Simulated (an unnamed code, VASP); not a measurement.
# Ca2Si in two plane-wave programs, part 3 of 3

Aim: how closely do two programs agree when they are given the same cell, functional and k mesh? The cell is taken from a series of runs on this material, whose earlier steps may have relaxed, scaled, displaced or heated it; both programs get it as it stands.

VASP 6.6.1 and the unnamed code.

So far: Starting point; VASP: zone-centre phonons, LDA.

**3. The unnamed code: zone-centre phonons, LDA**

Level of this step: the unnamed code beside VASP: Kohn-Sham DFT, plane waves, LDA (unnamed code).

The unnamed code runs on its default PAW (the set named soft_2) files.

The same cell, functional (in two slightly different forms) and mesh now go to the unnamed code, which takes its cutoff from its data sets.

input.yaml reads:

```yaml
crystal:
  lattice:
    - [0.0, 3.5358931723, 3.5358931723]
    - [3.5358931723, 0.0, 3.5358931723]
    - [3.5358931723, 3.5358931723, 0.0]
  atoms:
    - { symbol: Ca, position: [0.75, 0.75, 0.75] }
    - { symbol: Ca, position: [0.25, 0.25, 0.25] }
    - { symbol: Si, position: [0.0, 0.0, 0.0] }
kpoints:
  mp_grid: { grid: [8, 8, 8] }
hamiltonian:
  xc: lda
scf:
  occupations: { method: fixed }
output:
  eigenvalues: true
phonons:
  method: dfpt
  dielectric: true
  rigid_motions: translations
  qmesh: [2, 2, 2]
  temperatures: { t_max: 1000, t_step: 50 }
  qpath:
    path:
      - [[0.0, 0.0, 0.0], [0.5, 0.0, 0.5], [0.625, 0.25, 0.625]]
      - [[0.375, 0.375, 0.75], [0.0, 0.0, 0.0], [0.5, 0.5, 0.5], [0.5, 0.25, 0.75], [0.5, 0.0, 0.5]]
    npoints: 10
```

The run is started by

```console
dft run input.yaml --threads 4 --pin off --max-ram 7168MiB --backend cpu --events-out ev --progress --plain --runs-dir out
```

Numbers of over 12 decimals in the logs are rounded to 6 here.

The log of the run:

```text
Warning: phonons: the dynamical matrix that this run interpolates holds no multipole term above the dipole-dipole one, and a site of this crystal is no centre of inversion, so its interpolated transverse optical and acoustic branches and sound speeds can stay off near Gamma, and the density of states and the thermodynamics with them. What a run solves at a wave vector of phonons.qpoints, Gamma apart, where the deck admits one, is free of this, and under fd what a larger phonons.supercell samples
Engine: dft, aarch64-unknown-linux-gnu
Pseudopotentials: kind: paw
Pseudopotential: Ca, paw, valence charge 10, recommended cutoff 420 eV (normal), Ca.paw
Pseudopotential: Si, paw, valence charge 4, recommended cutoff 420 eV (normal), Si.paw
Functional definition: SPW92
  exchange = slater_x
  correlation = pw_c
Crystal: 3 atoms, lattice volume = 88.415 Å³
Basis set: ecut = 420 eV, 1759 PW (Γ), exchange–correlation on 72×72×72 points (8 copies of the dense FFT grid, shifted against one another)
Bands: 16, of which v1, the nominal top of the filled ones, is band 12 counted from 1 (11 counted from 0)
Symmetry: 48 space group operations
k-points: 95 of 512 (irreducible under 4 space group operations, time reversal used)
Non-local potential: Ca, projectors of the file, l = 0: 3, l = 1: 2, l = 2: 2
Non-local potential: Si, projectors of the file, l = 0: 2, l = 1: 2, l = 2: 2
PAW form: soft (Blöchl's): semilocal exchange-correlation on the pseudo side does not see the compensation charge
PAW frozen core: Ca, regenerated for the run's functional, and the local potential with it (the file was generated under x = pbe(κ = 0.804, μ = 0.219515), c = pbe(β = 0.066725))
PAW frozen core: Si, regenerated for the run's functional, and the local potential with it (the file was generated under x = pbe(κ = 0.804, μ = 0.219515), c = pbe(β = 0.066725))
PAW one-centre angular grid: Ca, 110 points (default); XC on 64 Gauss nodes
PAW one-centre angular grid: Si, 110 points (default); XC on 64 Gauss nodes
Initial density: superposition of atomic densities (neutral atoms: chi_scale 0, normalization atom), corrected by the library's trained network
Initial wavefunctions: pseudopotential atomic-orbital guess
Functional: x = slater, c = lda
SCF iter   1: F=—  HF=-4155.321804 eV  |F-HF|=—  |Δ(HF+E_count)|=         —  Δρ=4.50e-3  dr2=1.42e-2  ethr=1.77e-3  ⟨swp⟩=4.0  Hψ=7216  notcnv=0  defer=93
preconditioner: auto → none  [insulator: Δε(μ)=0.408 eV  Ē_g=4.508 eV  n_scr=14 (ndim 8)  ℏωp=11.2 eV  f_vac=0.000  ε∞_Penn≈7.1]
SCF iter   2: F=—  HF=-4155.319996 eV  |F-HF|=—  |Δ(HF+E_count)|=   1.81e-3  Δρ=2.14e-3  dr2=2.34e-3  ethr=5.92e-5  ⟨swp⟩=2.3  Hψ=2645  notcnv=0  defer=183
SCF iter   3: F=—  HF=-4155.319946 eV  |F-HF|=—  |Δ(HF+E_count)|=   4.95e-5  Δρ=4.92e-4  dr2=3.10e-4  ethr=9.74e-6  ⟨swp⟩=2.6  Hψ=2052  notcnv=0  defer=188
SCF iter   4: F=—  HF=-4155.319894 eV  |F-HF|=—  |Δ(HF+E_count)|=   5.24e-5  Δρ=1.11e-4  dr2=2.79e-5  ethr=1.29e-6  ⟨swp⟩=2.0  Hψ=2092  notcnv=0  defer=143
SCF iter   5: F=—  HF=-4155.319885 eV  |F-HF|=—  |Δ(HF+E_count)|=   8.69e-6  Δρ=1.84e-5  dr2=4.06e-7  ethr=1.16e-7  ⟨swp⟩=2.0  Hψ=1884  notcnv=0  defer=23
SCF iter   6: F=—  HF=-4155.319888 eV  |F-HF|=—  |Δ(HF+E_count)|=   2.78e-6  Δρ=1.49e-6  dr2=2.29e-9  ethr=1.69e-9  ⟨swp⟩=2.0  Hψ=1890  notcnv=0  defer=14
SCF iter   7: F=-4155.319888 eV  HF=-4155.319888 eV  |F-HF|=0.00e0  |Δ(HF+E_count)|=   1.19e-9  Δρ=2.33e-7  dr2=2.05e-11  ethr=1.00e-12  ⟨swp⟩=7.8  Hψ=11948  notcnv=0
SCF 1 converged in 7 iterations: F = -4155.319888 eV  dr2 = 2.05e-11
  greatest PAW one-centre occupation: 0.996 electrons in one spin orbital (limit 2), on the Ca atom at site 1 (counted from 0), in its partial waves of l = 0
DFPT response loops at Γ: preconditioner auto → Resta (q_TF=auto, 2.195 Å⁻¹)  ε∞=11.6 (no band partly filled); β = 1.00, the filter's whole step (`scf.mixing.beta` (0.50) is not read by the response loops at its default; to damp them type it under 1.00, their step now; it binds the ground state too); Broyden in place of MSR1
── the response to a field inside a basis, on 8×8×8 k-points: an SCF that follows is theirs, and a resumed run solves both again ──
Bands: 13, of which v1, the nominal top of the filled ones, is band 12 counted from 1 (11 counted from 0)
k-points: 60 of 512 (irreducible under 12 space group operations)
Initial density: handed on by an earlier stage of this run
Initial wavefunctions: pseudopotential atomic-orbital guess (no wavefunctions were taken with the density)
Eigensolver: Dense (60 Hₖ)
SCF iter   1: F=—  HF=-4155.317806 eV  |F-HF|=—  |Δ(HF+E_count)|=         —  Δρ=4.67e-5  dr2=2.01e-6  ethr=1.00e-1
preconditioner: auto → none  [insulator: Δε(μ)=0.529 eV  Ē_g=3.478 eV  n_scr=14 (ndim 8)  ℏωp=11.2 eV  f_vac=0.000  ε∞_Penn≈11.3]
SCF iter   2: F=—  HF=-4155.317806 eV  |F-HF|=—  |Δ(HF+E_count)|=   6.85e-9  Δρ=2.23e-5  dr2=2.61e-7  ethr=8.37e-9
SCF iter   3: F=-4155.317806 eV  HF=-4155.317806 eV  |F-HF|=1.43e-8  |Δ(HF+E_count)|=   4.17e-8  Δρ=1.07e-5  dr2=5.74e-8  ethr=1.09e-9
SCF 1 converged in 3 iterations: F = -4155.317806 eV  dr2 = 5.74e-8
  greatest PAW one-centre occupation: 0.996 electrons in one spin orbital (limit 2), on the Ca atom at site 0 (counted from 0), in its partial waves of l = 0
[...]
NSCF: frozen V_eff on 29 k-points
NSCF: frozen V_eff on 300 k-points
DFPT response loops at q = (0, 0, -0.5) (fractional): preconditioner auto → Resta (q_TF=auto, 2.195 Å⁻¹)  ε∞=11.6 (no band partly filled); β = 1.00, the filter's whole step (`scf.mixing.beta` (0.50) is not read by the response loops at its default; to damp them type it under 1.00, their step now; it binds the ground state too); Broyden in place of MSR1
NSCF: frozen V_eff on 190 k-points
DFPT response loops at q = (0, -0.5, -0.5) (fractional): mixed as the last ones told, above
SCF converged after 7 iterations
Free energy (F): -4155.319888 eV
Harris-Foulkes:  -4155.319888 eV  (|F-HF|=0.00e0)
Internal energy: -4155.319888 eV  (E = F + TS)
E sigma→0 (E₀):  -4155.319888 eV
Fermi energy:    5.215287 eV
--- Per-component energies (eV) ---
  E_band       = -308.904865
  E_kinetic    = 593.968419
  E_local      = -1671.533651  (includes V_loc(G=0)·N_el)
  E_nonlocal   = 161.212858
  E_hartree    = 564.039780
  E_xc         = -324.341045
  E_vxc        = -385.963103  (∫ρ·V_xc dr)
  E_paw        = -2118.531146  (= ΣΔE_a)
  E_vpaw       = -134.668905  (= ΣTr[D̂ρ^β])
  E_aug_tail   = -0.000004  (compensation charges beyond the density's cutoff)
  E_ewald      = -1360.785761
  E_core_change = 0.650662  (= ΣΔE_core)
  E_smearing   = -0.000000  (= −TS)
  E_closure    = 0.000000  (closes the sum)
  Σ components = -4155.319888   (vs F -4155.319888, Δ=0.00e0)
--- Band table (eV; the first three rows and the last of 95) ---
  k-point 0: bands = [... 8 lower, -1.4252, 4.7481, 4.7481, 4.7481, 6.9486, 6.9486, 7.0016, 10.1072]
  k-point 1: bands = [... 8 lower, -1.3320, 4.4042, 4.7983, 4.7983, 6.9988, 6.9988, 7.5374, 9.5877]
  k-point 2: bands = [... 8 lower, -1.0896, 3.8407, 4.9228, 4.9228, 7.1575, 7.1575, 8.2530, 9.1638]
  k-point 94: bands = [... 8 lower, -0.4624, 3.9593, 3.9593, 4.8942, 6.2581, 7.7361, 7.7361, 8.6148]
--- Phonons (Γ-DFPT): 2 representative perturbations + reference, on 95 of 512 k-points (Σ response iterations 6) ---
  k mesh reduced under 4 symmetry operations, with k and −k counted as one. Each operation leaves every solved perturbation unchanged. A smaller set is not considered because the run solves the response to a homogeneous field
  ASR residual: 4.914e-5 → 0.000e0 eV/Å²; symmetrization residual: 3.590e-6 eV/Å²
  ASR residual per site (eV/Å²): 4.91e-5 4.91e-5 2.89e-5
  Γ frequencies (cm⁻¹): 0.00 0.00 0.00 189.03 189.03 189.03 217.47 217.47 217.47
  ε∞ (high-frequency dielectric tensor):
       13.226769     0.000000     0.000000
        0.000000    13.226769    -0.000000
        0.000000    -0.000000    13.226769
  ε⁰ (static dielectric tensor: ions relaxed, cell fixed):
       21.440249     0.000000    -0.000000
        0.000000    21.440249     0.000000
       -0.000000     0.000000    21.440249
  ε⁰ − ε∞ (ionic part):
        8.213479     0.000000    -0.000000
        0.000000     8.213479     0.000000
       -0.000000     0.000000     8.213479
  softest optical mode at Γ: 189.03 cm⁻¹; the repairs (sum rule, projections) moved no ω² at Γ by more than (0.80 cm⁻¹)²
  Born effective charges Z* (e; rows j = field, columns β = displacement):
    site 0:
         1.90501    0.00000   -0.00000
        -0.00000    1.90501    0.00000
         0.00000   -0.00000    1.90501
    site 1:
         1.90501    0.00000   -0.00000
        -0.00000    1.90501   -0.00000
         0.00000    0.00000    1.90501
    site 2:
        -3.81001   -0.00000    0.00000
         0.00000   -3.81001    0.00000
        -0.00000   -0.00000   -3.81001
  Z* charge neutrality: 3.817e-4 e pre-enforcement
  solved inside a basis spanned on kpoints, on 8×8×8 k-points, its susceptibility summed on 12×12×12: ε∞ is read to err by 4.2e-2, Z* by 2.6e-2 e (field_mesh: kpoints solves on kpoints); Z* is corrected for what the basis lacks
  optical modes at Γ without the LO–TO term, one row a degenerate level:
      ω (cm⁻¹)  modes    IR ((D/Å)²/amu)
        189.03      3             0.0000
        217.47      3            48.3078
  optical modes at Γ + LO–TO along q̂ = [1.0000, 0.0000, 0.0000]:
      ω (cm⁻¹)  modes    IR ((D/Å)²/amu)
        189.03      3             0.0000
        217.47      2            32.2052
        276.88      1            16.1026
  optical modes at Γ + LO–TO along q̂ = [0.0000, 1.0000, 0.0000]:
      ω (cm⁻¹)  modes    IR ((D/Å)²/amu)
        189.03      3             0.0000
        217.47      2            32.2052
        276.88      1            16.1026
  optical modes at Γ + LO–TO along q̂ = [0.0000, 0.0000, 1.0000]:
      ω (cm⁻¹)  modes    IR ((D/Å)²/amu)
        189.03      3             0.0000
        217.47      2            32.2052
        276.88      1            16.1026
--- Phonons (arbitrary-q DFPT): 3 irreducible q on the 2×2×2 mesh ---
  q = [0.0000, 0.0000, 0.0000] (star 1, of the zone-centre solve; hermiticity 1.83e-6, symmetrization 7.88e-8): -0.00 -0.00 0.00 189.03 189.03 189.03 217.47 217.47 217.47
  q = [0.0000, 0.0000, -0.5000] (star 4, 2 solved perturbations on 150 of 512 k-point pairs; hermiticity 9.06e-7, symmetrization 5.40e-14): 114.77 114.77 143.08 160.74 160.74 185.96 211.16 211.16 239.73
  q = [0.0000, -0.5000, -0.5000] (star 3, 4 solved perturbations in 308 linear systems a pass and spin channel, the states on 95 of 512 k-point pairs; hermiticity 6.23e-7, symmetrization 5.24e-14): 74.25 103.88 103.88 170.77 170.77 214.22 214.22 237.04 238.20
  sum rule: each row above includes the acoustic sum rule's correction from the zone centre's row sums; it moved no ω² by more than (0.58 cm⁻¹)²
  mesh force constants: q→R imaginary residual 4.17e-17; ASR residual 4.914e-5 → 0.000e0 eV/Å²; symmetrization residual 3.553e-15 eV/Å²
  interpolated dispersion: 63 rows × 9 modes
  density of states and harmonic sums: on the 16×16×16 q-mesh, interpolated from the force constants of a 2×2×2 supercell (with the dipole–dipole term)
  largest difference from the sums on the solved wave vectors: F 7.37e-2 eV, S 1.06e-4 and C_V 3.22e-5 eV/K
  zero-point energy: 0.094559 eV/cell   skipped modes (ω ≤ 0): 3   left out of the sums: 8.14e-5 of the cell's modes: C_V's classical limit lies that fraction below 3 k_B per atom; for a crystal, a wire or a layer, F and S can be off by more, and a phonons.interpolated_qmesh denser along its periods is the remedy for the sampling
```

It took 44 s on 4 threads of Arm Neoverse V2, shared host.

**4. Comparison**

Known differences besides the potentials themselves: the two LDA forms differ slightly; fixed occupations in the unnamed code, narrow Gaussian smearing in VASP; VASP's run holds the zone centre alone; VASP's response is taken on the typed mesh, the unnamed code refines its own for the field response alone; the cutoff is 420 eV in the unnamed code and 500 eV in VASP; VASP's log shows a relativistic correction to its local exchange, the unnamed code's none. Total energies have different zeros and are not compared.

Compared:

```
                                     quantity  unnamed  VASP  difference
                                        ε∞ xx   13.23  14.41     -8.19 %
                                        ε∞ yy   13.23  14.41     -8.19 %
                                        ε∞ zz   13.23  14.41     -8.19 %
Born charge of Ca1 (mean of the diagonal) (e)    1.91   1.94       -0.04
Born charge of Si3 (mean of the diagonal) (e)   -3.81  -3.89       +0.08
                   optical mode 1 to 3 (cm⁻¹)   189.0  189.7     -0.34 %
                   optical mode 4 to 6 (cm⁻¹)   217.5  218.7     -0.55 %
```

Modes are paired by rising frequency, not by their patterns, so a pair may set unlike modes beside each other; they are those without the splitting of longitudinal modes.

**5. Results**

```yaml
difference_in_eps_infinity_xx_zone_centre_phonons_lda: -8.2 %
```

What this shows: The difference in ε∞ xx is -8.2 % (zone-centre phonons, LDA), beyond the 5 % picked in this series as the mark of a large difference. What causes the difference of the zone-centre phonons, LDA pair stays open here. Such differences can come from data sets, numerical settings and the points named under the comparisons, not from the functional's error against experiment.

**Going back: too coarse a k mesh for the dielectric tensor**

The run discussed here is from an earlier part, so its input isn't shown above.

The dielectric tensor of VASP's phonon run of Ca2Si at LDA comes from a 8×8×8 mesh. It converges far more slowly with the k mesh than the energy does, because the transitions with the least energy weigh most and often lie in a small part of the zone. VASP doesn't warn of that, so only denser meshes can show it.

The rerun has a denser mesh (without the modes, to save time). Changes to INCAR:

```diff
-IBRION = 8
-KPAR = 2
+KPAR = 8
```

KPOINTS:

```
Automatic mesh
0
Gamma
24 24 24
0 0 0
```

KPAR shares the k points among the ranks. Before and after:

| run | k mesh | ε∞ xx | Born charge xx of the first Ca (e) | Born charge xx of the first Si (e) |
| --- | --- | --- | --- | --- |
| first run | 8×8×8 | 14.407 | 1.943 | -3.887 |
| the same again | 8×8×8 | 14.407 | 1.943 | -3.887 |
| test | 12×12×12 | 13.481 | 1.912 | -3.823 |
| test | 16×16×16 | 13.288 | 1.907 | -3.814 |
| rerun | 24×24×24 | 13.236 | 1.906 | -3.812 |

The last two rows agree within 0.052 in ε∞ and 0.002 e, so these results are converged in this setting to about that. The first run was on 2 MPI ranks of Intel Xeon Platinum 8375C at 2.90GHz (Ice Lake), shared host. The new runs used another build of VASP 6.6.1, on 8 MPI ranks of AMD EPYC (Zen 3) in a virtual machine, shared host.

ε∞ xx goes from 14.407 to 13.236 (-8.1 %). These values supersede the first ones. Other numbers and conclusions that rest on the first run may be off too.

Beside the unnamed code, whose run is unchanged and keeps its own mesh (differences are the unnamed code less VASP):

| quantity | unnamed code | VASP, first | VASP, rerun | difference, first | difference, rerun |
| --- | --- | --- | --- | --- | --- |
| ε∞ xx | 13.227 | 14.407 | 13.236 | -1.180 | -0.009 |
| mean Born charge of the first Ca (e) | 1.905 | 1.943 | 1.906 | -0.038 | -0.001 |
| mean Born charge of the first Si (e) | -3.810 | -3.887 | -3.812 | +0.077 | +0.002 |

The rerun lies closer to the unnamed code in every row.

[Lines on the potential files, build, host, timing and source positions are cut from VASP's logs without a mark.]

[Logs are printed without paths, hosts, clocks, repeated set-up lines and the standing remarks that a program may print on its own settings, such as how far it seeks lower states.]

[Hosts, paths, dates, database ids (printed as entryN), source tags and the programs' standing remarks are cut or masked in the printed files.]
